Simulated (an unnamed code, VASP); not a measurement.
# Cross-check of Sb between VASP and the unnamed code

Aim: how closely do two programs agree when they are given the same cell, functional and k mesh? The cell is taken from a series of runs on this material, whose earlier steps may have relaxed, scaled, displaced or heated it; both programs get it as it stands.

Program: the unnamed code. Level of theory: plane waves, with VASP 6.6.1 beside it; G0W0 gap at PBE. Results are calculated unless marked as measured.

## 1. The structure

The cell holds 2 atoms: 2 Sb. Cell: a = 4.128 Å, b = 4.128 Å, c = 26.500 Å, α = 90.0°, β = 90.0°, γ = 120.0°. Vacuum lies along c.

## 2. VASP: G0W0 gap, PBE

Quasiparticle shifts depend on high empty states and on the cores, so they are the hardest test of two PAW sets.

Lines of VASP's logs that name or quote its potential files are left out.

The run reads the wave functions of an earlier VASP run, which isn't shown here.

INCAR

```
SYSTEM = Sb
PREC = Accurate
ENCUT = 300
ISMEAR = 0
SIGMA = 0.01
LREAL = .FALSE.
GGA = PE
NBANDS = 432
ALGO = EVGW0
NELMGW = 1
ENCUTGW = 60
NOMEGA = 64
PRECFOCK = Fast
NBANDSGW = 24
LWAVE = .FALSE.
LCHARG = .FALSE.
```

POSCAR

```
Sb
1.0
    4.1283865035      0.0000000000      0.0000000000
   -2.0641932518      3.5752875887      0.0000000000
    0.0000000000      0.0000000000     26.5000000000
Sb
2
Direct
    0.3333333333      0.6666666667      0.4692633505
    0.6666666667      0.3333333333      0.5307366495
```

KPOINTS

```
Automatic mesh
0
Gamma
6 6 1
0 0 0
```

PAW data sets: Sb_d_GW (PBE family, release 64).

Started as:

```sh
$ mpirun -np 8 vasp_std
```

Numbers of over 12 decimals in the logs are rounded to 6 here.

The log of the run:

```text
[banner, memory and clock lines left out]
running    8 mpi-ranks, on    1 nodes
 distrk:  each k-point on    8 cores,    1 groups
 distr:  one band on    1 cores,    8 groups

 POSCAR found type information on POSCAR Sb
 POSCAR found :  1 types and       2 ions
|                                                                             |
|           W    W    AA    RRRRR   N    N  II  N    N   GGGG   !!!           |
|           W    W   A  A   R    R  NN   N  II  NN   N  G    G  !!!           |
|           W    W  A    A  R    R  N N  N  II  N N  N  G       !!!           |
|           W WW W  AAAAAA  RRRRR   N  N N  II  N  N N  G  GGG   !            |
|           WW  WW  A    A  R   R   N   NN  II  N   NN  G    G                |
|           W    W  A    A  R    R  N    N  II  N    N   GGGG   !!!           |
|                                                                             |
|     For optimal performance we recommend to set                             |
|       NCORE = 2 up to number-of-cores-per-socket                            |
|     NCORE specifies how many cores store one orbital (NPAR=cpu/NCORE).      |
|     This setting can greatly improve the performance of VASP for DFT.       |
|     The default, NCORE=1 might be grossly inefficient on modern             |
|     multi-core architectures or massively parallel machines. Do your [...]  |
|     Unfortunately you need to use the default for GW and RPA                |
|     calculations (for HF NCORE is supported but not extensively tested      |
|     yet).                                                                   |
|                                                                             |

|                                                                             |
|           W    W    AA    RRRRR   N    N  II  N    N   GGGG   !!!           |
|           W    W   A  A   R    R  NN   N  II  NN   N  G    G  !!!           |
|           W    W  A    A  R    R  N N  N  II  N N  N  G       !!!           |
|           W WW W  AAAAAA  RRRRR   N  N N  II  N  N N  G  GGG   !            |
|           WW  WW  A    A  R   R   N   NN  II  N   NN  G    G                |
|           W    W  A    A  R    R  N    N  II  N    N   GGGG   !!!           |
|                                                                             |
|     The default for ENCUTGWSOFT is different in this version of VASP.       |
|     please manually set ENCUTGWSOFT =60 in the INCAR file.                  |
|                                                                             |

 LDA part: xc-table for (Slater+PW92), standard interpolation
 found WAVECAR, reading the header
 POSCAR, INCAR and KPOINTS ok, starting setup
 FFT: planning ... GRIDC
 FFT: planning ... GRID_SOFT
 FFT: planning ... GRID
 reading WAVECAR
 the WAVECAR file was read successfully
 initial charge from wavefunction

 The Fermi energy was updated, please check that it is located mid-gap
 values below the HOMO (VB) or above the LUMO (CB) will cause erroneous energies
 E-fermi :  -2.7294

 calculate exact exchange contribution
 the WAVEDER file was read successfully
energies w=
    0.000    0.000    0.586    0.000    1.170    0.000    1.752    0.000
    2.331    0.000    2.905    0.000    3.474    0.000    4.036    0.000
    4.593    0.000    5.142    0.000    5.684    0.000    6.219    0.000
    6.747    0.000    7.268    0.000    7.782    0.000    8.291    0.000
    8.794    0.000    9.292    0.000    9.786    0.000   10.276    0.000
   10.764    0.000   11.251    0.000   11.736    0.000   12.222    0.000
   12.709    0.000   13.198    0.000   13.690    0.000   14.188    0.000
   14.691    0.000   15.201    0.000   15.720    0.000   16.250    0.000
   16.791    0.000   17.346    0.000   17.918    0.000   18.507    0.000
   19.118    0.000   19.751    0.000   20.412    0.000   21.102    0.000
   21.827    0.000   22.591    0.000   23.399    0.000   24.257    0.000
   25.172    0.000   26.153    0.000   27.209    0.000   28.352    0.000
   29.596    0.000   30.957    0.000   32.455    0.000   34.117    0.000
   35.973    0.000   38.061    0.000   40.433    0.000   43.151    0.000
   46.303    0.000   50.002    0.000   54.405    0.000   59.737    0.000
   66.324    0.000   74.663    0.000   85.553    0.000  100.359    0.000
 responsefunction array rank=     440
 LDA part: xc-table for (Slater+PW92), standard interpolation

 allocating   8 responsefunctions rank=   440
 shmem allocating  64 responsefunctions rank=   440
 response function shared by NCSHMEM nodes    1
 Doing            8  frequencies on each core in blocks of           64
NQ=   1    0.0000    0.0000    0.0000,
|.........|.........|.........|.........|.........|.........|.........|.........
 performed        595000 updates of chi_q(r,r)
 total number of BLAS operations        901.49 Gflops
NQ=   2    0.1667    0.0000    0.0000,
|.........|.........|.........|.........|.........|.........|.........|.........
 performed       1667000 updates of chi_q(r,r)
 total number of BLAS operations       2465.78 Gflops
NQ=   3    0.3333    0.0000    0.0000,
|.........|.........|.........|.........|.........|.........|.........|.........
 performed       2739000 updates of chi_q(r,r)
 total number of BLAS operations       3922.10 Gflops
NQ=   4    0.5000   -0.0000    0.0000,
|.........|.........|.........|.........|.........|.........|.........|.........
 performed       3541000 updates of chi_q(r,r)
 total number of BLAS operations       4980.84 Gflops
NQ=   5    0.1667    0.1667    0.0000,
|.........|.........|.........|.........|.........|.........|.........|.........
 performed       4613000 updates of chi_q(r,r)
 total number of BLAS operations       6388.10 Gflops
NQ=   6    0.3333    0.1667    0.0000,
|.........|.........|.........|.........|.........|.........|.........|.........
 performed       5809000 updates of chi_q(r,r)
 total number of BLAS operations       7974.16 Gflops
NQ=   7    0.3333    0.3333    0.0000,
|.........|.........|.........|.........|.........|.........|.........|.........
 performed       6508000 updates of chi_q(r,r)
 total number of BLAS operations       8932.87 Gflops
 resolving degeneracies of screened two electron integrals

 calculate QP shifts <psi_nk| G(iteration)W_0 |psi_nk>: iteration 1
 entering main loop
```

Parts of OUTCAR (step 2):

```text
ion  position               nearest neighbor table
   1  0.333  0.667  0.469-   2 2.89   2 2.89   2 2.89
   2  0.667  0.333  0.531-   1 2.89   1 2.89   1 2.89

  LATTYP: Found a hexagonal cell.
 ALAT       =     4.1283865035
 C/A-ratio  =     6.4189726368

 Subroutine GETGRP returns: Found 12 space group operations
 (whereof 12 operations were pure point group operations)

The static configuration has the point symmetry D_3d.

 Found      7 irreducible k-points:

   k-points           NKPTS =      7   k-points in BZ     NKDIM =     36   number of bands    NBANDS=    432

   dimension x,y,z NGX =    24 NGY =   24 NGZ =  150
   dimension x,y,z NGXF=    48 NGYF=   48 NGZF=  300

   ENCUT  =  300.0 eV  22.05 Ry    4.70 a.u.   5.83  5.83 37.43*2*pi/ulx,y,z

   NELECT =      30.0000    total number of electrons

  energy-cutoff  :      300.00
  volume of cell :      391.14
      direct lattice vectors                 reciprocal lattice vectors
     4.128386503  0.000000000  0.000000000     0.242225383  0.139848890  0.000000000
    -2.064193252  3.575287589  0.000000000     0.000000000  0.279697780  0.000000000
     0.000000000  0.000000000 26.500000000     0.000000000  0.000000000  0.037735849

 k-points in reciprocal lattice and weights: Automatic mesh
   0.00000000  0.00000000  0.00000000       0.028
   0.16666667  0.00000000  0.00000000       0.167
   0.33333333  0.00000000  0.00000000       0.167
   0.50000000 -0.00000000  0.00000000       0.083
   0.16666667  0.16666667  0.00000000       0.167
   0.33333333  0.16666667  0.00000000       0.333
   0.33333333  0.33333333  0.00000000       0.056

 E-fermi :  -2.7294

 QP shifts <psi_nk| G(iteration)W_0 |psi_nk>: iteration 1
 for sc-GW calculations column KS-energies equals QP-energies in previous step
 and V_xc(KS)=  KS-energies - (<T + V_ion + V_H > + <T+V_H+V_ion>^1  + <V_x>^1)
 k-point   1 :       0.0000    0.0000    0.0000
  band No.  KS-energies  QP-energies   sigma(KS)   V_xc(KS)     V^pw_x(r,r')   Z            occupation Imag(sigma)
    ...
     12      -9.6563     -10.0660     -11.8907     -11.3058     -15.2252       0.7005       2.0000       0.7064
     13      -3.9346      -4.6084     -10.1407      -9.2187     -10.9634       0.7308       2.0000       0.0878
     14      -3.3966      -3.8411     -12.0505     -11.4616     -12.4713       0.7548       2.0000       0.0454
     15      -3.3966      -3.8411     -12.0505     -11.4616     -12.4713       0.7548       2.0000       0.0454
     16      -1.8169      -1.1331      -9.2228     -10.1188      -6.4349       0.7632       0.0000      -0.1125
     17      -0.5967       0.0961      -9.8066     -10.7576      -6.7554       0.7284       0.0000      -0.1561
     18      -0.5967       0.0961      -9.8066     -10.7576      -6.7554       0.7284       0.0000      -0.1561
     19       0.9376       0.9082      -2.6093      -2.5742      -0.9126       0.8379       0.0000      -0.0917
    ...

 k-point   2 :       0.1667    0.0000    0.0000
  band No.  KS-energies  QP-energies   sigma(KS)   V_xc(KS)     V^pw_x(r,r')   Z            occupation Imag(sigma)
    ...
     12      -9.6866     -10.0691     -12.1588     -11.6084     -15.4412       0.6950       2.0000       0.6611
     13      -5.1548      -5.7207     -11.2265     -10.4548     -12.2433       0.7333       2.0000       0.1093
     14      -3.9347      -4.4233     -11.8478     -11.1981     -12.4393       0.7520       2.0000       0.0585
     15      -3.8498      -4.4928     -10.4771      -9.6068     -11.2567       0.7388       2.0000       0.0804
     16      -1.5927      -0.9944      -9.0177      -9.8146      -6.2737       0.7509       0.0000      -0.1194
     17      -0.1154       0.6019      -9.9170     -10.9103      -6.6951       0.7222       0.0000      -0.1855
     18      -0.1047       0.5585      -9.0024      -9.8965      -5.8983       0.7418       0.0000      -0.1710
     19       1.2737       1.2805      -2.9379      -2.9460      -1.1107       0.8303       0.0000      -0.1045
    ...

 k-point   3 :       0.3333    0.0000    0.0000
  band No.  KS-energies  QP-energies   sigma(KS)   V_xc(KS)     V^pw_x(r,r')   Z            occupation Imag(sigma)
    ...
     12     -10.2589     -10.6237     -12.5525     -12.0285     -15.9988       0.6961       2.0000       0.6428
     13      -6.3454      -7.0001     -10.7487      -9.8243     -12.4883       0.7083       2.0000       0.2144
     14      -4.6522      -5.1932     -11.7021     -10.9680     -12.6106       0.7368       2.0000       0.0821
     15      -4.1888      -4.7659     -11.0884     -10.3003     -11.9085       0.7323       2.0000       0.0868
     16      -2.0622      -1.5835      -8.3890      -9.0216      -5.8455       0.7568       0.0000      -0.1070
     17      -0.2760       0.2465      -8.2703      -8.9749      -5.0805       0.7416       0.0000      -0.1655
     18       0.1959       0.8980      -9.6470     -10.6269      -6.2952       0.7166       0.0000      -0.2084
     19       2.0254       2.1102      -3.4990      -3.6032      -1.3429       0.8143       0.0000      -0.1415
    ...

 k-point   4 :       0.5000   -0.0000    0.0000
  band No.  KS-energies  QP-energies   sigma(KS)   V_xc(KS)     V^pw_x(r,r')   Z            occupation Imag(sigma)
    ...
     12     -11.1339     -11.5559     -12.3952     -11.7897     -16.2491       0.6969       2.0000       0.7536
     13      -6.2908      -6.9118     -10.9527     -10.0782     -12.6414       0.7101       2.0000       0.2119
     14      -4.9287      -5.4899     -11.6604     -10.8975     -12.6976       0.7357       2.0000       0.0923
     15      -4.8101      -5.4288     -10.8438      -9.9883     -11.8854       0.7233       2.0000       0.1147
     16      -1.7253      -1.2003      -8.7459      -9.4419      -5.9649       0.7541       0.0000      -0.1174
     17      -0.8809      -0.4099      -8.0476      -8.6812      -5.2178       0.7435       0.0000      -0.1433
     18       0.1858       0.8741      -9.4727     -10.4292      -6.1281       0.7196       0.0000      -0.2059
     19       1.7593       2.0110      -5.9703      -6.2984      -2.8551       0.7670       0.0000      -0.1924
    ...

[... 3 further parts left out ...]
```

## Correction: the frequency grid was too coarse

VASP gave no warning about it, but the frequency grid of VASP's run of step 2 is coarse. The input set NOMEGA = 64 and nothing else about the grid, which reaches 100 eV with a spacing of 0.49 eV near 10 eV. A coarse grid also brings a wide broadening, because the default CSHIFT goes as OMEGAMAX/NOMEGA, and that shifts the quasiparticle levels.

The cure is more frequencies, with the end of the grid's dense part (OMEGAMAX) set by hand. CSHIFT is fixed as well, or the broadening would change with every grid. After a fresh ground state and empty bands, the GW step runs with these changes:

```diff
-NOMEGA = 64
+NOMEGA = 384
+MAXMEM = 1400
+OMEGAMAX = 30
+CSHIFT = 0.2
```

MAXMEM only caps each rank's memory. Started by `mpirun -np 16 vasp_std`, it gives these band edges in OUTCAR:

```text
 k-point   1 :       0.0000    0.0000    0.0000
  band No.  KS-energies  QP-energies   sigma(KS)   V_xc(KS)     V^pw_x(r,r')   Z            occupation Imag(sigma)
    ...
     15      -3.3966      -3.8195     -12.0240     -11.4616     -12.4713       0.7520       2.0000      -0.0097
    ...
 k-point   3 :       0.3333    0.0000    0.0000
  band No.  KS-energies  QP-energies   sigma(KS)   V_xc(KS)     V^pw_x(r,r')   Z            occupation Imag(sigma)
    ...
     16      -2.0622      -1.6088      -8.4207      -9.0216      -5.8455       0.7547       0.0000      -0.0671
```

All runs of the test:

| run | NOMEGA | OMEGAMAX (eV) | CSHIFT (eV) | spacing near 10 eV (eV) | gap (eV) |
| --- | --- | --- | --- | --- | --- |
| first run | 64 | default | default | 0.49 | 2.258 |
| the same again | 64 | default | default | 0.49 | 2.258 |
| test | 192 | 30 | 0.4 | 0.27 | 2.247 |
| test | 192 | 30 | 0.2 | 0.27 | 2.209 |
| rerun | 384 | 30 | 0.2 | 0.14 | 2.211 |
| test | 384 | 30 | 0.1 | 0.14 | 2.202 |

Doubling the grid from 192 to 384 points moves the gap by 2 meV. Halving the broadening from 0.4 to 0.2 eV moves it by 39 meV, and halving it again by 8 meV. So the frequency integration is now good to about 0.02 eV. Differences are taken before rounding. The first run was on 8 MPI ranks of Intel Xeon Platinum 8488C (Sapphire Rapids), shared host. The new runs used another build of VASP 6.6.1, on 16 MPI ranks of AMD EPYC (Zen 3) in a virtual machine, shared host.

The quasiparticle gap on this mesh is 2.21 eV, not 2.26 eV: the first grid put it 0.05 eV (2 %) too high. The smallest direct gap goes from 2.71 to 2.66 eV. Any other number that rests on VASP's first quasiparticle levels is still that of the coarse grid. The reruns keep the bands, response cutoff and k mesh of the first, so they say nothing about convergence in those.

(Continued in part 2 of 2.)

[Lines on the potential files, build, host, timing and source positions are cut from VASP's logs without a mark.]

[Logs are printed without paths, hosts, clocks, repeated set-up lines and the standing remarks that a program may print on its own settings, such as how far it seeks lower states.]

[Hosts, paths, dates, database ids (printed as entryN), source tags and the programs' standing remarks are cut or masked in the printed files.]
